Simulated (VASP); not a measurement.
Crystal: RbTe4.

```
Rb Te
1.0
     4.37573    0.00000    0.00000
     0.00000    4.37573    0.00000
     0.00000    0.00000    9.59680
Rb Te
1 4
Direct
  0.50000 0.50000 0.00000
  0.50000 0.00000 0.68869
  0.00000 0.50000 0.68869
  0.50000 0.00000 0.31131
  0.00000 0.50000 0.31131
```

The cell was built by a generator and needn't be a form met in nature.

* Program: VASP 6.6.1
* Task: relaxation of cell and atoms
* Functional: PBE
* Dispersion: D3(BJ)
* Potentials or basis: VASP PAW PBE potentials, release 64 (Rb_sv, Te)
* Cutoff: 600 eV
* k mesh: 8 × 8 × 4
* Occupations: gaussian, width 0.1 eV
* Spin: no spin polarisation

At the start: pressure -0.2 GPa; volume 36.75 Å³/atom.

**Question.** How do energy, volume and symmetry change on relaxing?

**Answer.** Over 5 steps the energy falls by 3.1 meV/atom and the volume is 36.92 Å³/atom (+0.5 %); space group P4/mmm (No. 123, to 0.05 Å).

Step by step:
| step | energy change (eV) | largest force (eV/Å) | pressure (GPa) | volume (Å³) |
| --- | --- | --- | --- | --- |
| 1 | 0.0000 | 0.0275 | -0.21 | 183.75 |
| 2 | -0.0133 | 0.0090 | 0.35 | 182.45 |
| 3 | -0.0133 | 0.0102 | 0.32 | 182.52 |
| 4 | -0.0155 | 0.0051 | 0.05 | 184.22 |
| 5 | -0.0156 | 0.0043 | -0.01 | 184.59 |

Final structure:
```cif
data_structure
_symmetry_space_group_name_H-M 'P 1'
_symmetry_Int_Tables_number 1
_cell_length_a 4.3479
_cell_length_b 4.3479
_cell_length_c 9.7645
_cell_angle_alpha 90.000
_cell_angle_beta 90.000
_cell_angle_gamma 90.000
_cell_volume 184.59
loop_
_atom_site_label
_atom_site_type_symbol
_atom_site_fract_x
_atom_site_fract_y
_atom_site_fract_z
_atom_site_occupancy
Rb1 Rb 0.50000 0.50000 0.00000 1
Te1 Te 0.50000 0.00000 0.68890 1
Te2 Te 0.00000 0.50000 0.68890 1
Te3 Te 0.50000 0.00000 0.31110 1
Te4 Te 0.00000 0.50000 0.31110 1
```

The PBE+D3(BJ) cell relaxation behind this (5 atoms in its input) needed 9.2 min of wall time on one MPI rank of Intel Xeon Platinum 8488C (Sapphire Rapids). Launch command: `mpirun -np 1 vasp_std > vasp.out`. The host was shared with other jobs, which can slow a run.

Refining the calculation:

There is a warning in the output of the VASP run above:

```
Your highest band is occupied at some k-points! Unless you are
performing a calculation for an insulator or semiconductor, without
unoccupied bands, you have included TOO FEW BANDS!! Please increase
the parameter NBANDS in file INCAR to ensure that the highest band
is unoccupied at all k-points. It is always recommended to include
a few unoccupied bands to accelerate the convergence of
molecular-dynamics runs (even for insulators or semiconductors),
since the presence of unoccupied bands improves wavefunction
prediction and helps to suppress 'band-crossings'.
```

With 20 bands the highest one wasn't always empty. A run without an empty band can't tell whether further states should be occupied, and if they should, its results are off.

The run was repeated with this line in the INCAR, all else as before:

```
NBANDS = 28
```

The warning no longer appears.

|  | first run | second run |
| --- | --- | --- |
| relaxed volume per atom (Å³) | 36.92 | 36.90 |
| relaxed length of the first cell vector (Å) | 4.348 | 4.348 |
| relaxed length of the third cell vector (Å) | 9.764 | 9.762 |

Here the values hardly move, which could only be known by checking.

Both runs used VASP 6.6.1, the later one in a build with local bug fixes. The second took 6.6 min on one core of an Intel Xeon 6975P-C, on a shared host.
